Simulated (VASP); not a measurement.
# TePb: excitons from the Bethe-Salpeter equation, part 2 of 3

What does the electron-hole attraction do to the spectrum of TePb? The cell is of the rock-salt type, one of the forms listed for this formula, which need not be the common one. The start is a cell from a database of measured crystal structures.

VASP 6.6.1, plane waves and PAW; the level of theory is named at each step.

So far. Step 2 (Ground state): The cell has a gap of 0.732 eV on mesh and path. Spin-orbit coupling is left out, which can shift or reorder these edges. Step 3 (Empty bands): WAVECAR now holds 160 bands for 22 electrons. Its independent-particle dielectric tensor has xx, yy, zz = 30.2, 30.2, 30.2 on this mesh. It isn't tested for convergence in mesh or bands and lacks local fields, and at a small direct gap a coarse mesh makes it too large, which overscreens the GW step.

## (4) G0W0

This step: G0W0 on PBE; plane waves and PAW (Te_GW, Pb_d_GW) (VASP 6.6.1).

One pass of GW corrects the levels to first order, with G and W from the starting orbitals. LWAVE keeps the quasiparticle levels in WAVECAR, and the W files hold the screened interaction for the next step.

INCAR

```
SYSTEM = TePb
PREC = Accurate
ENCUT = 300
ISMEAR = 0
SIGMA = 0.01
LREAL = .FALSE.
GGA = PE
NBANDS = 160
ALGO = EVGW0
NELMGW = 1
ENCUTGW = 100
NOMEGA = 48
PRECFOCK = Fast
NBANDSGW = 24
LWAVE = .TRUE.
LCHARG = .FALSE.
```

POSCAR

```
TePb
1.0
    0.0000000000      3.2310000000      3.2310000000
    3.2310000000      0.0000000000      3.2310000000
    3.2310000000      3.2310000000      0.0000000000
Te Pb
1 1
Direct
    0.5000000000      0.5000000000      0.5000000000
    0.0000000000      0.0000000000      0.0000000000
```

KPOINTS

```
Automatic mesh
0
Gamma
6 6 6
0 0 0
```

PAW data sets: Te_GW and Pb_d_GW (PBE family, release 64).

Run with:

```console
> mpirun -np 8 vasp_std
```

The program printed:

```text
[banner, memory and clock lines left out]
running    8 mpi-ranks, on    1 nodes
 distrk:  each k-point on    8 cores,    1 groups
 distr:  one band on    1 cores,    8 groups

 POSCAR found type information on POSCAR TePb
 POSCAR found :  2 types and       2 ions
 [... a notice as in an earlier step ...]

|                                                                             |
|           W    W    AA    RRRRR   N    N  II  N    N   GGGG   !!!           |
|           W    W   A  A   R    R  NN   N  II  NN   N  G    G  !!!           |
|           W    W  A    A  R    R  N N  N  II  N N  N  G       !!!           |
|           W WW W  AAAAAA  RRRRR   N  N N  II  N  N N  G  GGG   !            |
|           WW  WW  A    A  R   R   N   NN  II  N   NN  G    G                |
|           W    W  A    A  R    R  N    N  II  N    N   GGGG   !!!           |
|                                                                             |
|     The default for ENCUTGWSOFT is different in this version of VASP.       |
|     please manually set ENCUTGWSOFT =100 in the INCAR file.                 |
|                                                                             |

 LDA part: xc-table for (Slater+PW92), standard interpolation
 found WAVECAR, reading the header
 POSCAR, INCAR and KPOINTS ok, starting setup
 FFT: planning ... GRIDC
 FFT: planning ... GRID_SOFT
 FFT: planning ... GRID
 reading WAVECAR
 the WAVECAR file was read successfully
 initial charge from wavefunction
 available memory per node:     91.01 GB, setting MAXMEM to     93198

 The Fermi energy was updated, please check that it is located mid-gap
 values below the HOMO (VB) or above the LUMO (CB) will cause erroneous energies
 E-fermi :   4.4043

 calculate exact exchange contribution
 the WAVEDER file was read successfully
|                                                                             |
|           W    W    AA    RRRRR   N    N  II  N    N   GGGG   !!!           |
|           W    W   A  A   R    R  NN   N  II  NN   N  G    G  !!!           |
|           W    W  A    A  R    R  N N  N  II  N N  N  G       !!!           |
|           W WW W  AAAAAA  RRRRR   N  N N  II  N  N N  G  GGG   !            |
|           WW  WW  A    A  R   R   N   NN  II  N   NN  G    G                |
|           W    W  A    A  R    R  N    N  II  N    N   GGGG   !!!           |
|                                                                             |
|     Automatic setting of frequency mesh for GW failed. Frequency mesh       |
|     properly not suitable for determining QP energies. Consider             |
|     increasing number of kpoints.                                           |
|                                                                             |

energies w=
    0.000    0.000    1.971    0.000    3.936    0.000    5.886    0.000
    7.815    0.000    9.720    0.000   11.595    0.000   13.439    0.000
   15.251    0.000   17.030    0.000   18.779    0.000   20.500    0.000
   22.195    0.000   23.868    0.000   25.524    0.000   27.167    0.000
   28.804    0.000   30.438    0.000   32.078    0.000   33.728    0.000
   35.396    0.000   37.090    0.000   38.818    0.000   40.588    0.000
   42.412    0.000   44.301    0.000   46.266    0.000   48.324    0.000
   50.491    0.000   52.787    0.000   55.236    0.000   57.865    0.000
   60.709    0.000   63.809    0.000   67.215    0.000   70.992    0.000
   75.220    0.000   80.004    0.000   85.477    0.000   91.822    0.000
   99.284    0.000  108.207    0.000  119.084    0.000  132.650    0.000
  150.052    0.000  173.178    0.000  205.376    0.000  253.191    0.000
 responsefunction array rank=     176
 LDA part: xc-table for (Slater+PW92), standard interpolation

 min. memory requirement per mpi rank    281.8 MB, per node   2254.5 MB

 allocating   6 responsefunctions rank=   176
 shmem allocating  48 responsefunctions rank=   176
 response function shared by NCSHMEM nodes    1
 Doing            6  frequencies on each core in blocks of           48
NQ=   1    0.0000    0.0000    0.0000,
|.........|.........|.........|.........|.........|.........|.........|.........
 performed        830000 updates of chi_q(r,r)
[... 51 lines left out ...]
 performed      23329000 updates of chi_q(r,r)
 total number of BLAS operations       4397.44 Gflops
NQ=  15   -0.3333    0.3333    0.1667,
|.........|.........|.........|.........|.........|.........|.........|.........
 performed      25327000 updates of chi_q(r,r)
 total number of BLAS operations       4786.48 Gflops
NQ=  16   -0.3333    0.5000    0.1667,
|.........|.........|.........|.........|.........|.........|.........|.........
 performed      27110000 updates of chi_q(r,r)
 total number of BLAS operations       5107.47 Gflops
 resolving degeneracies of screened two electron integrals

 calculate QP shifts <psi_nk| G(iteration)W_0 |psi_nk>: iteration 1
 writing wavefunctions
 entering main loop
```

The job ended after 2.2 min (8 MPI ranks of Intel Xeon 6975P-C (Granite Rapids), shared host; peak memory 2.5 GiB; 17 min of CPU time).

From OUTCAR (step 4):

```text
The static configuration has the point symmetry O_h .

 Found     16 irreducible k-points:

   k-points           NKPTS =     16   k-points in BZ     NKDIM =    216   number of bands    NBANDS=    160

   NELECT =      22.0000    total number of electrons

 E-fermi :   4.4043

 QP shifts <psi_nk| G(iteration)W_0 |psi_nk>: iteration 1
 for sc-GW calculations column KS-energies equals QP-energies in previous step
 and V_xc(KS)=  KS-energies - (<T + V_ion + V_H > + <T+V_H+V_ion>^1  + <V_x>^1)
 k-point   1 :       0.0000    0.0000    0.0000
  band No.  KS-energies  QP-energies   sigma(KS)   V_xc(KS)     V^pw_x(r,r')   Z            occupation Imag(sigma)
    ...
      8      -1.5648      -2.9199     -13.7153     -12.0568     -15.2622       0.8171       2.0000       0.8215
      9       2.6902       1.8612     -11.4207     -10.3990     -12.5576       0.8114       2.0000       0.5637
     10       2.6902       1.8612     -11.4207     -10.3990     -12.5576       0.8114       2.0000       0.5637
     11       2.6902       1.8612     -11.4207     -10.3990     -12.5576       0.8114       2.0000       0.5637
     12       8.1118       8.3670      -9.4837      -9.7909      -5.7921       0.8306       0.0000      -0.8080
     13       8.1118       8.3670      -9.4837      -9.7909      -5.7921       0.8306       0.0000      -0.8080
     14       8.1118       8.3670      -9.4837      -9.7909      -5.7921       0.8306       0.0000      -0.8080
     15       9.8617      10.0218      -7.6446      -7.8367      -3.8967       0.8335       0.0000      -0.7439
    ...

 k-point   2 :       0.1667    0.0000    0.0000
  band No.  KS-energies  QP-energies   sigma(KS)   V_xc(KS)     V^pw_x(r,r')   Z            occupation Imag(sigma)
    ...
      8      -2.2938      -3.7591     -13.4855     -11.6913     -15.4575       0.8167       2.0000       0.9722
      9       2.7625       1.9336     -11.3830     -10.3619     -12.4547       0.8117       2.0000       0.5405
     10       2.7625       1.9336     -11.3830     -10.3619     -12.4547       0.8117       2.0000       0.5405
     11       3.0809       2.2768     -11.4951     -10.5077     -12.2288       0.8144       2.0000       0.4617
     12       6.9348       7.1050      -9.1003      -9.3057      -5.8112       0.8286       0.0000      -0.6343
     13       7.1776       7.2900      -9.4142      -9.5501      -6.1217       0.8275       0.0000      -0.6588
     14       7.1776       7.2900      -9.4142      -9.5501      -6.1217       0.8275       0.0000      -0.6588
     15       9.7110       9.9117      -7.2886      -7.5287      -3.4682       0.8356       0.0000      -0.7732
    ...

 k-point   3 :       0.3333    0.0000    0.0000
  band No.  KS-energies  QP-energies   sigma(KS)   V_xc(KS)     V^pw_x(r,r')   Z            occupation Imag(sigma)
    ...
      8      -3.6916      -5.4200     -13.2723     -11.1584     -15.8324       0.8176       2.0000       1.2206
      9       2.9778       2.1562     -11.3404     -10.3280     -12.2810       0.8116       2.0000       0.4928
     10       2.9778       2.1562     -11.3404     -10.3280     -12.2810       0.8116       2.0000       0.4928
     11       3.6582       2.8876     -11.3567     -10.4160     -11.5363       0.8192       2.0000       0.3235
     12       5.4972       5.5466      -9.0451      -9.1046      -6.2855       0.8297       0.0000      -0.4614
     13       5.8873       5.8433      -9.4115      -9.3583      -6.6087       0.8278       0.0000      -0.5000
     14       5.8873       5.8433      -9.4115      -9.3583      -6.6087       0.8278       0.0000      -0.5000
     15      10.6572      10.9783      -7.3803      -7.7639      -3.3756       0.8369       0.0000      -0.8618
    ...

[... 7 parts as in an earlier step ...]

[... 5 further parts left out ...]
```

Numbers from this step:

| Property | Result |
| --- | --- |
| quasiparticle gap on the mesh | 1.636 eV |
| smallest direct quasiparticle gap on the mesh | 1.636 eV |
| gap of the starting orbitals on the mesh | 0.7323 eV |

GW takes the gap from 0.732 to 1.636 eV. Spin-orbit coupling is left out. The value holds for 160 bands, ENCUTGW = 100 eV and this mesh, and isn't shown to be converged in them. VASP warns that the automatic setting of its frequency mesh failed and advises more k points, so the value is in doubt.

## (5) BSE, Tamm-Dancoff

This step: BSE on G0W0 on PBE; plane waves and PAW (Te_GW, Pb_d_GW) (VASP 6.6.1).

The Bethe-Salpeter equation adds the screened attraction of electron and hole to the quasiparticle pairs; ANTIRES = 0 leaves out the coupling to antiresonant pairs.

INCAR

```
SYSTEM = TePb
PREC = Accurate
ENCUT = 300
ISMEAR = 0
SIGMA = 0.01
LREAL = .FALSE.
GGA = PE
NBANDS = 160
ALGO = BSE
NBANDSO = 4
NBANDSV = 6
OMEGAMAX = 25
NEDOS = 1000
CSHIFT = 0.1
PRECFOCK = Fast
LWAVE = .FALSE.
LCHARG = .FALSE.
ENCUTGW = 100
ANTIRES = 0
```

POSCAR is that of step 4.

KPOINTS is that of step 4.

Run with:

```console
> mpirun -np 8 vasp_std
```

The program printed:

```text
[banner, memory and clock lines left out]
running    8 mpi-ranks, on    1 nodes
 distrk:  each k-point on    8 cores,    1 groups
 distr:  one band on    1 cores,    8 groups

 POSCAR found type information on POSCAR TePb
 POSCAR found :  2 types and       2 ions
|                                                                             |
|           W    W    AA    RRRRR   N    N  II  N    N   GGGG   !!!           |
|           W    W   A  A   R    R  NN   N  II  NN   N  G    G  !!!           |
|           W    W  A    A  R    R  N N  N  II  N N  N  G       !!!           |
|           W WW W  AAAAAA  RRRRR   N  N N  II  N  N N  G  GGG   !            |
|           WW  WW  A    A  R   R   N   NN  II  N   NN  G    G                |
|           W    W  A    A  R    R  N    N  II  N    N   GGGG   !!!           |
|                                                                             |
|     For optimal performance we recommend to set                             |
|       NCORE = 2 up to number-of-cores-per-socket                            |
|     NCORE specifies how many cores store one orbital (NPAR=cpu/NCORE).      |
|     This setting can greatly improve the performance of VASP for DFT.       |
|     The default, NCORE=1 might be grossly inefficient on modern             |
|     multi-core architectures or massively parallel machines. Do your [...]  |
|     Unfortunately you need to use the default for GW and RPA                |
|     calculations (for HF NCORE is supported but not extensively tested      |
|     yet).                                                                   |
|                                                                             |

|                                                                             |
|           W    W    AA    RRRRR   N    N  II  N    N   GGGG   !!!           |
|           W    W   A  A   R    R  NN   N  II  NN   N  G    G  !!!           |
|           W    W  A    A  R    R  N N  N  II  N N  N  G       !!!           |
|           W WW W  AAAAAA  RRRRR   N  N N  II  N  N N  G  GGG   !            |
|           WW  WW  A    A  R   R   N   NN  II  N   NN  G    G                |
|           W    W  A    A  R    R  N    N  II  N    N   GGGG   !!!           |
|                                                                             |
|     The default for ENCUTGWSOFT is different in this version of VASP.       |
|     please manually set ENCUTGWSOFT =100 in the INCAR file.                 |
|                                                                             |

 LDA part: xc-table for (Slater+PW92), standard interpolation
 found WAVECAR, reading the header
 POSCAR, INCAR and KPOINTS ok, starting setup
 FFT: planning ... GRIDC
 FFT: planning ... GRID_SOFT
 FFT: planning ... GRID
 reading WAVECAR
 the WAVECAR file was read successfully
 initial charge from wavefunction
 available memory per node:     91.04 GB, setting MAXMEM to     93220

 The Fermi energy was updated, please check that it is located mid-gap
 values below the HOMO (VB) or above the LUMO (CB) will cause erroneous energies
 E-fermi :   4.0243

 the WAVEDER file was read successfully
 responsefunction array rank=     176

 min. memory requirement per mpi rank    201.8 MB, per node   1614.7 MB

 Doing            0  frequencies on each core in blocks of            0
 Found all WFULLXXXX.tmp files
 reading now WFULL0001.tmp
 reading now WFULL0002.tmp
 reading now WFULL0003.tmp
 reading now WFULL0004.tmp
 reading now WFULL0005.tmp
 reading now WFULL0006.tmp
 reading now WFULL0007.tmp
 reading now WFULL0008.tmp
 reading now WFULL0009.tmp
 reading now WFULL0010.tmp
 reading now WFULL0011.tmp
 reading now WFULL0012.tmp
 reading now WFULL0013.tmp
 reading now WFULL0014.tmp
 reading now WFULL0015.tmp
 reading now WFULL0016.tmp
 parallelization over k-points
 Using distributed matrix
 Using distributed eigensolver
 allocating two-electron 4 orbital integral table    4    6    4    6
 BSE setting up matrix
 available memory per node:     90.79 GB, setting MAXMEM to     92973
 Calculate matrix elements of the BSE Hamiltonian:
 Workload is divided into blocks of two-electron 4 orbital integrals computed in
  parallel.
 Each block/integral has dimensions  of (   4,   6,   4,   6) orbitals
 Total number of blocks/integrals:                23436
 Number of spins:                                     1
 Number of kpoints:                                 216
 Spin channel:                                        1
  Number of blocks of unoccupied bands:               1
  Number of blocks of occupied bands:                 1
 Number of rows/columns of blocks:                  216

                                                        Time (sec)
               Integrals                 Ranks       Real         CPU
  [         1 -       1728/     23436]     8         1.24        0.00
  [      1729 -       3456/     23436]     8         2.51        0.00
  [      3457 -       5184/     23436]     8         3.71        0.00
  [      5185 -       6912/     23436]     8         4.94        0.00
  [      6913 -       8640/     23436]     8         6.14        0.00
  [      8641 -      10368/     23436]     8         7.35        0.00
  [     10369 -      12096/     23436]     8         8.60        0.00
  [     12097 -      13824/     23436]     8         9.81        0.00
  [     13825 -      15552/     23436]     8        11.02        0.00
  [     15553 -      17280/     23436]     8        12.24        0.00
  [     17281 -      19008/     23436]     8        13.45        0.00
  [     19009 -      20736/     23436]     8        14.69        0.00
  [     20737 -      22464/     23436]     8        15.94        0.00
  [     22465 -      23328/     23436]     8        16.55        0.00
  [     23329 -      23436/     23436]     8        16.71        0.00

 BSE redistributing all elements
 BSE diagonalizing matrix PDSYEVX_ZHEEVX_DESC
 BSE calculating oscillator strength
```

Wall time 28 s (8 MPI ranks); peak memory 4.2 GiB.

Parts of OUTCAR (step 5):

```text
   NELECT =      22.0000    total number of electrons

 E-fermi :   4.0243

[... 8 parts as in an earlier step ...]

[... 2 further parts left out ...]
```

This step gave:

| Item | Value |
| --- | --- |
| lowest excitation | 1.465 eV |

The imaginary dielectric function, xx has structure finer than the step of the table below, so its rows give means over 1 eV, whole bins alone (the curve runs from 0 to 25 eV). Peaks (eV: height): 1.8: 42.3, 2.4: 119.

From 4 filled and 6 empty bands alone, without any pair above OMEGAMAX = 25 eV, so strength is missing wherever others contribute; lines are broadened by CSHIFT, which also makes the tail under the first line. Imaginary dielectric function, xx against photon energy; means over each step:

| photon energy (eV) | imaginary dielectric function, xx |
| --- | --- |
| 1 | 2.83 |
| 2 | 47.4 |
| 3 | 27.3 |
| 4 | 4.29 |
| 5 | 2.37 |
| 6 | 2.33 |
| 7 | 3.83 |
| 8 | 3.57 |
| 9 | 1.87 |
| 10 | 1.31 |
| 11 | 1.39 |
| 12 | 0.906 |
| 13 | 0.635 |
| 14 | 0.455 |
| 15 | 0.291 |
| 16 | 0.186 |
| 17 | 0.0379 |
| 18 | 0.0209 |
| 19 | 0.0140 |
| 20 | 0.00912 |

Some of the lowest 40 states alone, with states under 2.5 meV apart joined, scaled to the strongest line shown. Exciton lines, with heights relative to the strongest:

| position (eV) | lines merged | oscillator strength |
| --- | --- | --- |
| 1.465 | 4 | 7.6 |
| 1.817 | 3 | 48 |
| 1.824 | 3 | 0.0 |
| 1.827 | 2 | 0.0 |
| 2.308 | 3 | 92 |
| 2.321 | 1 | 0.0 |
| 2.328 | 3 | 0.0 |
| 2.336 | 10 | 0.5 |
| 2.342 | 3 | 0.0 |
| 2.438 | 3 | 100 |

The lowest excitation lies at 1.465 eV, -171 meV against the direct gap of these orbitals, a distance that this coarse mesh makes far too large. Peak heights aren't converged with the mesh, least of all at the onset.

## A fault in the set-up: too few frequencies

Before these numbers are used, one warning in the log of the run of step 4 needs an answer:

```text
|     Automatic setting of frequency mesh for GW failed. Frequency mesh       |
|     properly not suitable for determining QP energies. Consider             |
|     increasing number of kpoints.                                           |
```

With NOMEGA = 48 and the range left to VASP, the grid reaches 253 eV, and near 10 eV its points lie 1.88 eV apart. Its first step, 1.97 eV, is too large beside a starting gap of 0.73 eV. The warning suggests more k points, but the grid itself can be refined on the same mesh. Unless CSHIFT is set, fewer frequencies also mean a wider broadening of the response, and a wide broadening shifts the quasiparticle levels.

The cure is more frequencies, with the end of the grid's dense part (OMEGAMAX) set by hand. CSHIFT is fixed as well, or the broadening would change with every grid. After a fresh ground state and empty bands, the GW step runs with these changes:

```diff
-NOMEGA = 48
+NOMEGA = 384
+MAXMEM = 1400
+OMEGAMAX = 30
+CSHIFT = 0.2
```

MAXMEM only caps each rank's memory. Started by `mpirun -np 8 vasp_std`, it gives these band edges in OUTCAR:

```text
 k-point   4 :       0.5000    0.0000    0.0000
  band No.  KS-energies  QP-energies   sigma(KS)   V_xc(KS)     V^pw_x(r,r')   Z            occupation Imag(sigma)
    ...
     11       4.0381       3.4498     -11.3857     -10.6108     -11.7472       0.7592       2.0000       0.0240
     12       4.7704       4.5017      -9.1054      -8.7577      -5.9907       0.7729       0.0000      -0.0370
```

One finer run alone wouldn't show convergence, so it is part of a series:

| run | NOMEGA | OMEGAMAX (eV) | CSHIFT (eV) | spacing near 10 eV (eV) | grid warning | gap (eV) | wall time |
| --- | --- | --- | --- | --- | --- | --- | --- |
| first run | 48 | default | default | 1.88 | yes | 1.636 | 2.2 min |
| the same again | 48 | default | default | 1.88 | yes | 1.636 | 11 min |
| test | 192 | 30 | 0.4 | 0.30 | no | 1.067 | 8.8 min |
| test | 192 | 30 | 0.2 | 0.30 | no | 1.052 | 8.7 min |
| rerun | 384 | 30 | 0.2 | 0.15 | no | 1.052 | 7.9 min |

Doubling the grid from 192 to 384 points moves the gap by under 1 meV, and the warning is gone. Halving the broadening from 0.4 to 0.2 eV moves it by 16 meV. That leaves about 0.02 eV of doubt from the frequency integration. Differences are taken before rounding. The first run was on 8 MPI ranks of Intel Xeon 6975P-C (Granite Rapids), shared host. The new runs used another build of VASP 6.6.1, on 8 MPI ranks of AMD EPYC (Zen 4) in a virtual machine, shared host.

The Bethe-Salpeter steps read the quasiparticle levels and the screening, so they were run again on the new ones:

| step | lowest excitation, first (eV) | rerun (eV) | below the direct gap, first (eV) | below it, rerun (eV) | wall time |
| --- | --- | --- | --- | --- | --- |
| BSE, Tamm-Dancoff | 1.465 | 0.998 | 0.171 | 0.054 | 28 s → 97 s |

The quasiparticle gap on this mesh is 1.05 eV, not 1.64 eV: the first grid put it 0.58 eV (56 %) too high. The GW correction to the starting gap is +0.32 eV in place of +0.90 eV. Any other number above that rests on the quasiparticle levels is still that of the coarse grid. Convergence in the bands, the response cutoff and the k mesh is a separate matter, which this test doesn't settle.

[end of part 2 of 3]

[Lines on the potential files, build, host, timing and source positions are cut from VASP's logs without a mark.]

[Logs are printed without paths, hosts, clocks, repeated set-up lines and the standing remarks that a program may print on its own settings, such as how far it seeks lower states.]

[Hosts, paths, dates, database ids (printed as entryN), source tags and the programs' standing remarks are cut or masked in the printed files.]

[Pressures printed for these runs are not shown converged in the cutoff: they can be off by several GPa and have the wrong sign.]

[In band tables of VASP the shares of atoms and orbitals are scaled to a sum of 1 inside the atoms' spheres.]
